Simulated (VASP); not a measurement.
# CoO: which input changes matter

Which changes to a sound input spoil a run on CoO, which are harmless, and which give a warning? All runs use PBEsol. The start is a cell from a database of measured crystal structures.

Program: VASP 6.6.1. Level of theory: PBEsol, spin-polarised from a ferromagnetic start (one magnetic atom a cell); plane waves and PAW (Co, O). Results are calculated unless marked as measured.

### Step 1. Starting point

Symmetry: Fm-3m, No. 225, cubic system. Conventional cell: a = 4.263 Å, b = 4.263 Å, c = 4.263 Å, α = 90.00°, β = 90.00°, γ = 90.00°. Nearest to Co lie 6 O at 2.13 Å. O has 6 Co at 2.13 Å nearest. Farther neighbours and most contacts between anions are not listed.

### Step 2. Reference run

A single point gives energy, forces and stress at these settings. PBEsol restores the gradient expansion of exchange and is tuned for the cells of solids.

Contents of INCAR:

```
SYSTEM = CoO
PREC = Accurate
ENCUT = 520
EDIFF = 1E-06
NELM = 100
ISMEAR = -1
SIGMA = 0.05
LREAL = .FALSE.
ALGO = Normal
GGA = PS
NBANDS = 16
ISPIN = 2
MAGMOM = 2 0
LASPH = .TRUE.
LMAXMIX = 4
LORBIT = 11
LWAVE = .FALSE.
LCHARG = .FALSE.
KPAR = 2
ISIF = 2
```

Contents of POSCAR:

```
CoO
1.0
    0.0000000000      2.1315000000      2.1315000000
    2.1315000000      0.0000000000      2.1315000000
    2.1315000000      2.1315000000      0.0000000000
Co O
1 1
Direct
    0.0000000000      0.0000000000      0.0000000000
    0.5000000000      0.5000000000      0.5000000000
```

Contents of KPOINTS:

```
Automatic mesh
0
Gamma
11 11 11
0 0 0
```

The projector-augmented-wave data sets are Co and O (PBE family, release 64).

The run is started by

```bash
mpirun -np 2 vasp_std
```

Log:

```text
[banner, memory and clock lines left out]
running    2 mpi-ranks, on    1 nodes
 distrk:  each k-point on    1 cores,    2 groups
 distr:  one band on    1 cores,    1 groups

 POSCAR found type information on POSCAR CoO
 POSCAR found :  2 types and       2 ions
|                                                                             |
|               ----> ADVICE to this user running VASP <----                  |
|                                                                             |
|     You enforced a specific xc type in the INCAR file but a different       |
|     [... a line on the potential file left out ...]
|     I HOPE YOU KNOW WHAT YOU ARE DOING!                                     |
|                                                                             |

 LDA part: xc-table for (Slater+PW92), standard interpolation
 POSCAR, INCAR and KPOINTS ok, starting setup
 FFT: planning ... GRIDC
 FFT: planning ... GRID_SOFT
 FFT: planning ... GRID
 WAVECAR not read
 entering main loop
       N       E                     dE             d eps       ncg     rms          rms(c)
DAV:   1     0.717252365526E+02    0.71725E+02   -0.66880E+03  3680   0.107E+03
DAV:   2    -0.123572114933E+02   -0.84082E+02   -0.73015E+02  4008   0.232E+02
DAV:   3    -0.162553553162E+02   -0.38981E+01   -0.38199E+01  4456   0.541E+01
DAV:   4    -0.162957573279E+02   -0.40402E-01   -0.40384E-01  4448   0.530E+00
DAV:   5    -0.162968427593E+02   -0.10854E-02   -0.10854E-02  4640   0.854E-01    0.162E+01
DAV:   6    -0.153790592786E+02    0.91778E+00   -0.18628E+01  4216   0.693E+01    0.201E+01
DAV:   7    -0.140665204912E+02    0.13125E+01   -0.80073E+00  4200   0.540E+01    0.801E+00
DAV:   8    -0.139793680751E+02    0.87152E-01   -0.43929E-01  5056   0.107E+01    0.414E+00
DAV:   9    -0.139761775734E+02    0.31905E-02   -0.30815E-01  5208   0.992E+00    0.300E+00
DAV:  10    -0.139628350393E+02    0.13343E-01   -0.82881E-02  5240   0.585E+00    0.865E-01
DAV:  11    -0.139585743228E+02    0.42607E-02   -0.36826E-02  5056   0.315E+00    0.373E-01
DAV:  12    -0.139584700626E+02    0.10426E-03   -0.33500E-03  4960   0.719E-01    0.113E-01
DAV:  13    -0.139584434152E+02    0.26647E-04   -0.19637E-04  4656   0.131E-01    0.983E-02
DAV:  14    -0.139584149600E+02    0.28455E-04   -0.65896E-05  5408   0.124E-01    0.207E-02
DAV:  15    -0.139584158151E+02   -0.85502E-06   -0.69752E-06  4432   0.256E-02
   1 F= -.13958416E+02 E0= -.13942016E+02  d E =-.327987E-01  mag=     2.9348
```

Wall time 19 s (2 MPI ranks of AMD EPYC 7R43, shared host); peak memory 0.26 GiB.

Lines that name or quote the potential files are left out of all logs, and their timing lines are given in words.

Parts of OUTCAR (step 2):

```text
ion  position               nearest neighbor table
   1  0.000  0.000  0.000-   2 2.13   2 2.13   2 2.13   2 2.13   2 2.13   2 2.13
   2  0.500  0.500  0.500-   1 2.13   1 2.13   1 2.13   1 2.13   1 2.13   1 2.13

  LATTYP: Found a face centered cubic cell.
 ALAT       =     4.2630000000

 Subroutine GETGRP returns: Found 48 space group operations
 (whereof 48 operations were pure point group operations)

The static configuration has the point symmetry O_h .

 Found     56 irreducible k-points:

   k-points           NKPTS =     56   k-points in BZ     NKDIM =     56   number of bands    NBANDS=     16

   dimension x,y,z NGX =    24 NGY =   24 NGZ =   24
   dimension x,y,z NGXF=    48 NGYF=   48 NGZF=   48

   ENCUT  =  520.0 eV  38.22 Ry    6.18 a.u.   5.60  5.60  5.60*2*pi/ulx,y,z

   NELECT =      15.0000    total number of electrons

 k-points in reciprocal lattice and weights: Automatic mesh
   0.00000000  0.00000000  0.00000000       0.001
   0.09090909  0.00000000  0.00000000       0.006
   0.18181818  0.00000000  0.00000000       0.006
   0.27272727  0.00000000  0.00000000       0.006
   0.36363636  0.00000000  0.00000000       0.006
   0.45454545  0.00000000  0.00000000       0.006
   0.09090909  0.09090909  0.00000000       0.005
   0.18181818  0.09090909  0.00000000       0.018
   0.27272727  0.09090909  0.00000000       0.018
[...]
-0.36363636  0.45454545  0.18181818       0.018
  -0.27272727  0.45454545  0.18181818       0.018

 average (electrostatic) potential at core
       1 -81.0165       2 -68.1216

 E-fermi :   7.7902

 spin component 1
 k-point     1 :       0.0000    0.0000    0.0000
  band No.  band energies     occupation
    ...
      5       4.5766      1.00000
      6       4.5766      1.00000
      7       4.6503      1.00000
      8       4.6503      1.00000
      9       4.6503      1.00000
     10       8.6188      0.00000
     11      24.3514      0.00000
     12      25.6830      0.00000
     13      25.6830      0.00000
     14      25.6830      0.00000
    ...

 k-point     2 :       0.0909    0.0000    0.0000
  band No.  band energies     occupation
    ...
      5       4.6889      1.00000
      6       4.6890      1.00000
      7       4.9875      1.00000
      8       5.4147      1.00000
      9       5.4147      1.00000
     10       9.2035      0.00000
     11      22.7403      0.00000
     12      25.3845      0.00000
     13      25.3845      0.00000
     14      26.4053      0.00000
    ...

 k-point     3 :       0.1818    0.0000    0.0000
  band No.  band energies     occupation
    ...
      5       4.8415      1.00000
      6       4.8415      1.00000
      7       5.1977      1.00000
      8       6.2437      1.00000
      9       6.2437      1.00000
     10      10.4005      0.00000
     11      20.5635      0.00000
     12      24.2762      0.00000
     13      24.2762      0.00000
     14      26.8040      0.00000
    ...

 k-point     4 :       0.2727    0.0000    0.0000
  band No.  band energies     occupation
    ...
      5       5.0478      1.00000
      6       5.0478      1.00000
      7       5.4386      1.00000
      8       6.9687      1.00000
      9       6.9687      1.00000
     10      11.5770      0.00000
     11      18.7039      0.00000
     12      22.8596      0.00000
     13      22.8596      0.00000
     14      27.1211      0.00000
    ...

 k-point     5 :       0.3636    0.0000    0.0000
  band No.  band energies     occupation
    ...
      5       5.2446      1.00000
      6       5.2446      1.00000
      7       5.7047      1.00000
      8       7.5162      0.99585
      9       7.5162      0.99585
     10      12.3559      0.00000
     11      17.4829      0.00000
     12      21.7089      0.00000
     13      21.7089      0.00000
     14      27.5311      0.00000
    ...

 k-point     6 :       0.4545    0.0000    0.0000
  band No.  band energies     occupation
    ...
      3       1.7533      1.00000
      4       1.7533      1.00000
      5       5.3649      1.00000
      6       5.3649      1.00000
      7       5.8961      1.00000
      8       7.8149      0.37861
      9       7.8149      0.37858
     10      12.6173      0.00000
     11      16.9978      0.00000
     12      21.0752      0.00000
    ...

  Total       -1.4104729     -1.4104729     -1.4104729     -0.0000000     -0.0000000      0.0000000
  in kB     -116.6780937   -116.6780937   -116.6780937     -0.0000000     -0.0000000      0.0000000
  external PRESSURE =    -116.6780937 kB  Pullay stress =       0.0000000 kB

  energy-cutoff  :      520.00
  volume of cell :       19.37
      direct lattice vectors                 reciprocal lattice vectors
     0.000000000  2.131500000  2.131500000    -0.234576589  0.234576589  0.234576589
     2.131500000  0.000000000  2.131500000     0.234576589 -0.234576589  0.234576589
     2.131500000  2.131500000  0.000000000     0.234576589  0.234576589 -0.234576589

 POSITION                                       TOTAL-FORCE (eV/Angst)
 -----------------------------------------------------------------------------------
      0.00000      0.00000      0.00000        -0.000000     -0.000000     -0.000000
      2.13150      2.13150      2.13150         0.000000      0.000000      0.000000
 -----------------------------------------------------------------------------------
    total drift:                                0.000000     -0.000000     -0.000000

  FREE ENERGIE OF THE ION-ELECTRON SYSTEM (eV)
  ---------------------------------------------------
  free  energy   TOTEN  =       -13.9584158151 eV

  energy  without entropy=      -13.9256171287  energy(sigma->0) =      -13.94201647

 total charge
# of ion       s       p       d       tot
------------------------------------------
    1        0.297   0.360   7.141   7.797
    2        1.551   3.399   0.000   4.949
--------------------------------------------------
tot          1.847   3.758   7.141  12.747

 magnetization (x)
# of ion       s       p       d       tot
------------------------------------------
    1        0.020   0.017   2.529   2.566
    2        0.029   0.287   0.000   0.316
--------------------------------------------------
tot          0.049   0.304   2.529   2.882

[... 6 further parts left out ...]
```

The cell holds one magnetic atom, so no antiferromagnetic order fits into it. Experiment finds antiferromagnetic order in this phase (below 291 K, arxiv:2004.06613), so this ferromagnetic run describes another state. The PAW data sets were made with PBE, which is usual practice but a small mismatch for other functionals. At this level the cell is under a tension of 11.7 GPa, so at these settings it is away from equilibrium. Oxides and halides of Co are often magnetic insulators, and a metal at this level, without U or exact exchange, may be an artefact.

Numbers from this step:

- SCF cycles: 15
- electrons: 15
- bands: 16
- irreducible k-points: 56
- symmetry operations: 48
- free energy (TOTEN): -13.96 eV
- energy at zero smearing: -13.94 eV
- Fermi energy: 7.790 eV
- pressure: -11.67 GPa
- moment of the cell, from the last line of the log: 2.935 μB
- metallic: yes

Spin moment in the PAW sphere by atom:

| atom | spin moment in the PAW sphere (μB) |
| --- | --- |
| Co1 | 2.57 |
| O2 | 0.32 |

The pressure is -11.67 GPa and the largest force 0.000 eV/Å, so the cell is not at a minimum at these settings.

### Step 3. Self-consistent run (PBEsol), changed input

This run is made with a changed input; what comes of it follows.

INCAR: that of step 2 with these lines changed.

```diff
@@ -4,3 +4,3 @@
 EDIFF = 1E-06
-NELM = 100
+NELM = 76
 ISMEAR = -1
@@ -9,3 +9,3 @@
 ALGO = Normal
-GGA = PS
+GGA = ZZ
 NBANDS = 16
```

POSCAR is that of step 2.

KPOINTS is that of step 2.

The run is started by

```bash
mpirun -np 2 vasp_std
```

Log:

```text
[banner, memory and clock lines left out]
running    2 mpi-ranks, on    1 nodes
[...]
|                                                                             |
|     EEEEEEE  RRRRRR   RRRRRR   OOOOOOO  RRRRRR      ###     ###     ###     |
|     E        R     R  R     R  O     O  R     R     ###     ###     ###     |
|     E        R     R  R     R  O     O  R     R     ###     ###     ###     |
|     EEEEE    RRRRRR   RRRRRR   O     O  RRRRRR       #       #       #      |
|     E        R   R    R   R    O     O  R   R                               |
|     E        R    R   R    R   O     O  R    R      ###     ###     ###     |
|     EEEEEEE  R     R  R     R  OOOOOOO  R     R     ###     ###     ###     |
|                                                                             |
|     Error: One of the selected functionals does not exist.                  |
|                                                                             |
|       ---->  I REFUSE TO CONTINUE WITH THIS SICK JOB ... BYE!!! <----       |
|                                                                             |

1
1
```

Elapsed: 2.6 s, on 2 MPI ranks.

VASP stopped before it finished a first electronic cycle.

VASP's message: “Error: One of the selected functionals does not exist.”. No number of this run is used.

The fault in the input: unknown functional word (GGA = "ZZ"). Use a GGA word that VASP lists.

### Step 4. Total energy, forces and stress (PBEsol), changed input

A single point gives energy, forces and stress at these settings. Some settings are moved from the usual, to see what they do.

INCAR: that of step 3 with these lines changed.

```diff
@@ -4,3 +4,3 @@
 EDIFF = 1E-06
-NELM = 76
+NELM = 100
 ISMEAR = -1
@@ -9,3 +9,3 @@
 ALGO = Normal
-GGA = ZZ
+GGA = PS
 NBANDS = 16
@@ -20 +20,4 @@
 ISIF = 2
+ISYM = 3
+IMIX = 1
+AMIX = 0.4
```

POSCAR is that of step 3.

KPOINTS is that of step 3.

The run is started by

```bash
mpirun -np 2 vasp_std
```

Log:

```text
[banner, memory and clock lines left out]
running    2 mpi-ranks, on    1 nodes
[...]
[... a notice as in an earlier step ...]

 LDA part: xc-table for (Slater+PW92), standard interpolation
 POSCAR, INCAR and KPOINTS ok, starting setup
[...]
entering main loop
       N       E                     dE             d eps       ncg     rms          rms(c)
[... 4 cycles as in an earlier step ...]
DAV:   5    -0.162968427593E+02   -0.10854E-02   -0.10854E-02  4640   0.854E-01 -----------------------------------------------------------------------------
|                     _     ____    _    _    _____     _                     |
|                    | |   |  _ \  | |  | |  / ____|   | |                    |
|                    | |   | |_) | | |  | | | |  __    | |                    |
|                    |_|   |  _ <  | |  | | | | |_ |   |_|                    |
|                     _    | |_) | | |__| | | |__| |    _                     |
|                    (_)   |____/   \____/   \_____|   (_)                    |
|                                                                             |
|                                                                             |
|     internal error in CHECK_FULL_KPOINTS: KPOINTS_FULL not properly         |
|     initialised                                                             |
|                                                                             |
|     If you are not a developer, you should not encounter this problem.      |
|     Please submit a bug report.                                             |
|                                                                             |

|                     _     ____    _    _    _____     _                     |
|                    | |   |  _ \  | |  | |  / ____|   | |                    |
|                    | |   | |_) | | |  | | | |  __    | |                    |
|                    |_|   |  _ <  | |  | | | | |_ |   |_|                    |
|                     _    | |_) | | |__| | | |__| |    _                     |
|                    (_)   |____/   \____/   \_____|   (_)                    |
|                                                                             |
|                                                                             |
|     internal error in CHECK_FULL_KPOINTS: KPOINTS_FULL not properly         |
|     initialised                                                             |
|                                                                             |
|     If you are not a developer, you should not encounter this problem.      |
|     Please submit a bug report.                                             |
|                                                                             |

1
1
```

It took 7.6 s on 2 MPI ranks.

The run ended with an error.

VASP's message: “internal error in CHECK_FULL_KPOINTS: KPOINTS_FULL not properly initialised”. No number of this run is used.

ISYM = 3 is meant for hybrids and fails here together with this job; the default ISYM avoids it.

(Part 1 of 3 ends here.)

[Lines on the potential files, build, host, timing and source positions are cut from VASP's logs without a mark.]

[Logs are printed without paths, hosts, clocks, repeated set-up lines and the standing remarks that a program may print on its own settings, such as how far it seeks lower states.]

[Hosts, paths, dates, database ids (printed as entryN), source tags and the programs' standing remarks are cut or masked in the printed files.]
